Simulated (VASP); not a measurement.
# InSe (R3m) in VASP: G0W0 quasiparticle levels with PBE

Aim: the G0W0 quasiparticle levels of InSe with PBE.

Everything below comes from runs of VASP 6.6.1. Logs are shortened: lines on timing, memory, paths and dates and some standing lists are left out, and cuts for length are marked.

**1. The cell of the first run**

Symmetry: R3m, No. 160, trigonal system. Conventional cell: a = 4.021 Å, b = 4.021 Å, c = 25.232 Å, α = 90.00°, β = 90.00°, γ = 120.00°. Within 3.5 Å of In (site symmetry 3m) lie 3 Se at 2.64 Å and 1 In at 2.79 Å. In (site symmetry 3m) has 3 Se at 2.64 Å and 1 In at 2.79 Å within 3.5 Å. Se (site symmetry 3m) has 3 In at 2.64 Å within 3.5 Å. Se (site symmetry 3m) has 3 In at 2.64 Å within 3.5 Å.

**2. G0W0 quasiparticle levels, PBE**

Contents of POSCAR:

```
InSe
1.0
    2.0105578949      1.1607961418      8.4106659994
   -2.0105578949      1.1607961418      8.4106659994
    0.0000000000     -2.3215922836      8.4106659994
In Se
2 2
Direct
    0.0004771579      0.0004771579      0.0004771579
    0.1108703957      0.1108703957      0.1108703957
    0.6169580853      0.6169580853      0.6169580853
    0.8276943611      0.8276943611      0.8276943611
```

Contents of INCAR.step1:

```
  ALGO = Normal
  EDIFF = 1E-8
  ENCUT = 500
  GGA = PE
  ISMEAR = 0
  LASPH = T
  LCHARG = F
  LREAL = F
  LWAVE = T
  NELM = 60
  PREC = Accurate
  SIGMA = 0.01
```

Contents of INCAR.step2:

```
  ALGO = Exact
  EDIFF = 1E-8
  ENCUT = 500
  GGA = PE
  ISMEAR = 0
  ISTART = 1
  LASPH = T
  LCHARG = F
  LOPTICS = T
  LREAL = F
  LWAVE = T
  NBANDS = 175
  NELM = 1
  PREC = Accurate
  SIGMA = 0.01
```

Contents of INCAR.step3:

```
  ALGO = EVGW0
  EDIFF = 1E-8
  ENCUT = 500
  ENCUTGW = 150.0
  GGA = PE
  ISMEAR = 0
  ISTART = 1
  LASPH = T
  LCHARG = F
  LREAL = F
  LWAVE = F
  NBANDS = 175
  NBANDSGW = 27
  NELMGW = 1
  NOMEGA = 48
  PREC = Accurate
  PRECFOCK = Fast
  SIGMA = 0.01
```

Contents of KPOINTS:

```
k-points
0
Gamma
  4 4 4
```

Potentials or basis: VASP PAW PBE potentials, release 64 (In_d_GW, Se_GW).

The run is started by

```
$ cat potpaw_PBE.64/In_d_GW/POTCAR potpaw_PBE.64/Se_GW/POTCAR > POTCAR
$ cp INCAR.step1 INCAR
$ mpirun -np 1 vasp_std > vasp.out
$ cp INCAR.step2 INCAR
$ mpirun -np 1 vasp_std > vasp.out
$ cp INCAR.step3 INCAR
$ mpirun -np 1 vasp_std > vasp.out
```

OUTCAR:

```text
EDIFF = 1E-8
   ENCUT = 500
   ENCUTGW = 150.0
   GGA = PE
   ISMEAR = 0
   ISTART = 1
   LASPH = T
   LREAL = F
   NELMGW = 1
   PREC = Accurate
   PRECFOCK = Fast

 ion  position               nearest neighbor table
   1  0.000  0.000  0.000-   3 2.64   3 2.64   3 2.64   2 2.79
   2  0.111  0.111  0.111-   4 2.64   4 2.64   4 2.64   1 2.79
   3  0.617  0.617  0.617-   1 2.64   1 2.64   1 2.64
   4  0.828  0.828  0.828-   2 2.64   2 2.64   2 2.64

  LATTYP: Found a trigonal (rhomboedric) cell.
 ALAT       =     8.7251987533
 COS(alpha) =     0.8938029372

  Lattice vectors:

 A1 = (   2.0105578949,   1.1607961418,   8.4106659994)
 A2 = (  -2.0105578949,   1.1607961418,   8.4106659994)
 A3 = (   0.0000000000,  -2.3215922836,   8.4106659994)

Analysis of symmetry for initial positions (statically):
=====================================================================
 Subroutine PRICEL returns:
 Original cell was already a primitive cell.

 Routine SETGRP: Setting up the symmetry group for a
 trigonal (rhombohedral) supercell.

 Subroutine GETGRP returns: Found  6 space group operations
 (whereof  6 operations were pure point group operations)
 out of a pool of 12 trial point group operations.

The static configuration has the point symmetry C_3v.

Analysis of symmetry for dynamics (positions and initial velocities):
=====================================================================
 Subroutine PRICEL returns:
 Original cell was already a primitive cell.

 Routine SETGRP: Setting up the symmetry group for a
 trigonal (rhombohedral) supercell.

 Subroutine GETGRP returns: Found  6 space group operations
 (whereof  6 operations were pure point group operations)
 out of a pool of 12 trial point group operations.

The dynamic configuration has the point symmetry C_3v.

 Subroutine INISYM returns: Found  6 space group operations
 (whereof  6 operations are pure point group operations),
 and found     1 'primitive' translations

----------------------------------------------------------------------------------------

                                     Primitive cell

  volume of cell :     117.7753

  direct lattice vectors                    reciprocal lattice vectors
     2.010557895  1.160796142  8.410665999     0.248687193  0.143579618  0.039632216
    -2.010557895  1.160796142  8.410665999    -0.248687193  0.143579618  0.039632216
     0.000000000 -2.321592284  8.410665999     0.000000000 -0.287159236  0.039632216

  length of vectors
[... 48 lines left out ...]
 -0.250000  0.250000  0.000000      6.000000
  0.500000  0.500000  0.000000      3.000000
  0.250000  0.250000  0.250000      2.000000
  0.500000  0.250000  0.250000      6.000000
 -0.250000  0.250000  0.250000      6.000000
  0.500000  0.500000  0.250000      6.000000
 -0.250000  0.500000  0.250000      6.000000
  0.500000  0.500000  0.500000      1.000000
   k-points           NKPTS =     13   k-points in BZ     NKDIM =     64   number of bands    NBANDS=    175
   number of dos      NEDOS =    301   number of ions     NIONS =      4
   total plane-waves  NPLWV = 262144
   dimension x,y,z NGX =    64 NGY =   64 NGZ =   64
   dimension x,y,z NGXF=   128 NGYF=  128 NGZF=  128
   ions per type =               2   2
   NGX,Y,Z   is equivalent  to a cutoff of  12.19, 12.19, 12.19 a.u.
   NGXF,Y,Z  is equivalent  to a cutoff of  24.39, 24.39, 24.39 a.u.
 SYSTEM =  unknown system
   PREC   = accura    normal or accurate (medium, high low for compatibility)
   ISTART =      1    job   : 0-new  1-cont  2-samecut
   ICHARG =      0    charge: 1-file 2-atom 10-const
   ISPIN  =      1    spin polarized calculation?
   LNONCOLLINEAR =      F non collinear calculations
   LSORBIT =      F    spin-orbit coupling
   LASPH  =      T    aspherical Exc in radial PAW
   ENCUT  =  500.0 eV  36.75 Ry    6.06 a.u.  15.91 15.91 15.91*2*pi/ulx,y,z
   NELM   =     60;   NELMIN=  2; NELMDL=  0     # of ELM steps
   EDIFF  = 0.1E-07   stopping-criterion for ELM
   LREAL  =      F    real-space projection
   EDIFFG = 0.1E-06   stopping-criterion for IOM
   NSW    =      0    number of steps for IOM
   IBRION =     -1    ionic relax: 0-MD 1-quasi-New 2-CG
   NFREE  =      0    steps in history (QN), initial steepest desc. (CG)
   ISIF   =      0    stress and relaxation
   ISYM   =      3    0-nonsym 1-usesym 2-fastsym
   POTIM  = 0.5000    time-step for ionic-motion
   TEBEG  =    0.0;   TEEND  =   0.0 temperature during run
   PSTRESS=    0.0 pullay stress
   NELECT =      38.0000    total number of electrons
   NUPDOWN=      -1.0000    fix difference up-down
   EMIN   =  10.00;   EMAX   =-10.00  energy-range for DOS
   EFERMI =   0.00;   METHOD = LEGACY
   ISMEAR =     0;   SIGMA  =   0.01  broadening in eV -4-tet -1-fermi 0-gaus
   EFERMI_NEDOS =   21; number of points for ismear=-14 and -15
   IALGO  =     38    algorithm
   IMIX   =      4    mixing-type and parameters
     AMIX     =   0.40;   BMIX     =  1.00
     AMIX_MAG =   1.60;   BMIX_MAG =  1.00
  volume/ion in A,a.u.               =      29.44       198.70
  Fermi-wavevector in a.u.,A,eV,Ry     =   1.122840  2.121860 17.153820  1.260770
  Thomas-Fermi vector in A             =   2.259503
   LORBIT       =      0    0 simple, 1 ext, 2 COOP (PROOUT), +10 PAW based schemes
   GGA     = PE    functional components
   LHFCALC =     T    Hartree Fock is set to
   PRECFOCK=fast      Normal, Fast or Accurate (Low or Medium for compatibility)
   ENCUT4O =  -1.0   cutoff for four orbital integrals eV
   NKREDX  =     1    reduce k-point grid by
   NKREDY  =     1    reduce k-point grid by
   NKREDZ  =     1    reduce k-point grid by
   AEXX    =    1.0000 exact exchange contribution
   HFSCREEN=    0.0000 screening length (either q_TF or 0.3 A-1)
   HFSCREENC=   0.0000 screening length for correlation (either q_TF or 0.3 A-1)
   ENCUTFOCK=  -1.0 apply spherical cutoff to Coloumb kernel
   IVDW    =     0    specifies the selected vdW correction
   LEPSILON=     F    determine dielectric tensor
   LRPA    =     F    only Hartree local field effects (RPA)
   LRPAFORCE           =     F    calculate RPA forces
   ENCUTGW             = 150.0    cutoff for response function in eV
   ENCUTGWSOFT         = 120.0    soft cutoff for Coulomb kernel in GW response function in eV
   ENCUTLF             =  -1.0    cutoff for local field effects
   NELMGW              =     1    number of iterations in solving QP/BSE equation
   NELMHF              =     1    number of iterations in the inner HF iteration
   NKREDLFX            =     1    NKREDLFY  =   1   NKREDLFZ  =   1
 non-spin polarized calculation
 Gauss-broadening in eV      SIGMA  =   0.01
  energy-cutoff  :      500.00
  volume of cell :      117.78
 maximum number of plane-waves:      3042
  NGX = 36; NGY = 36; NGZ = 36
   NGX = 31   NGY = 31   NGZ = 31
 maximum number of plane-waves:       499

 QP shifts <psi_nk| G(iteration)W_0 |psi_nk>: iteration 1
 for sc-GW calculations column KS-energies equals QP-energies in previous step
 and V_xc(KS)=  KS-energies - (<T + V_ion + V_H > + <T+V_H+V_ion>^1  + <V_x>^1)

 k-point   1 :       0.0000    0.0000    0.0000
  band No.  KS-energies  QP-energies   sigma(KS)   V_xc(KS)     V^pw_x(r,r')   Z            occupation Imag(sigma)

      1     -11.7450     -13.9120     -19.5708     -16.4403     -25.1718       0.6922       2.0000       0.5619
      2     -11.5533     -13.7956     -19.8121     -16.6055     -25.3490       0.6993       2.0000       0.5825
      3     -11.5533     -13.7956     -19.8121     -16.6055     -25.3490       0.6993       2.0000       0.5825
      4     -11.4676     -13.7228     -19.8827     -16.6515     -25.3720       0.6979       2.0000       0.5559
      5     -11.4676     -13.7228     -19.8827     -16.6515     -25.3720       0.6979       2.0000       0.5559
      6     -11.4576     -13.7188     -19.8674     -16.6309     -25.3216       0.6987       2.0000       0.5292
[... 391 lines left out ...]
     26       8.8879       9.1834      -9.1464      -9.5383      -4.8167       0.7538       0.0000      -0.1026
     27      10.9979      11.0759      -7.8825      -7.9836      -3.0506       0.7716       0.0000      -0.2440
```

Wall time 77 min (1 thread of AMD EPYC 9R45 (Zen 5), shared host); peak memory 2.8 GiB.

Results:

* Quasiparticle gap: 1.04 eV
* Least direct quasiparticle gap: 1.04 eV
* Band gap of the starting levels on the mesh: 0.38 eV
* Least direct gap of the starting levels on the mesh: 0.38 eV

Caveat: the k points lie up to 0.46 Å⁻¹ apart; screening cutoff and mesh are small and nothing is extrapolated, so the quasiparticle values aren't converged; spin-orbit coupling is left out, which moves the levels of the heavy elements.

Follow-up:

The output of the VASP run above holds a warning:

```
Automatic setting of frequency mesh for GW failed. Frequency mesh
properly not suitable for determining QP energies. Consider
increasing number of kpoints.
```

The frequency grid, with NOMEGA = 48 and OMEGAMAX left to VASP, is too coarse for a Kohn–Sham gap of 0.38 eV. The warning speaks of k-points, but it appears when OMEGAMAX/NOMEGA is more than about half the Kohn–Sham gap, and a denser frequency grid ends it on the same k mesh.

So the calculation was run again with these lines in the INCAR, all else as before:

```
NOMEGA = 176
OMEGAMAX = 30
```

The warning no longer appears. A third run, with NOMEGA = 272, tests whether that is enough.

|  | first run | second run | third run |
| --- | --- | --- | --- |
| quasiparticle gap (eV) | 1.04 | 1.09 | 1.03 |

The gap is not yet settled: the two finer grids differ by 0.06 eV. VASP's default broadening (CSHIFT) shrinks with the grid's spacing, so finer grids also sharpen the poles, and the three values, 1.03 to 1.09 eV, show the uncertainty from this source. The k mesh, the bands and the response cutoff are unchanged, so this says nothing about their convergence.

All runs used VASP 6.6.1, the later ones in a build with local bug fixes that don't change this comparison. The second took 88 min on one core of an Intel Xeon 6975P-C, on a shared host.
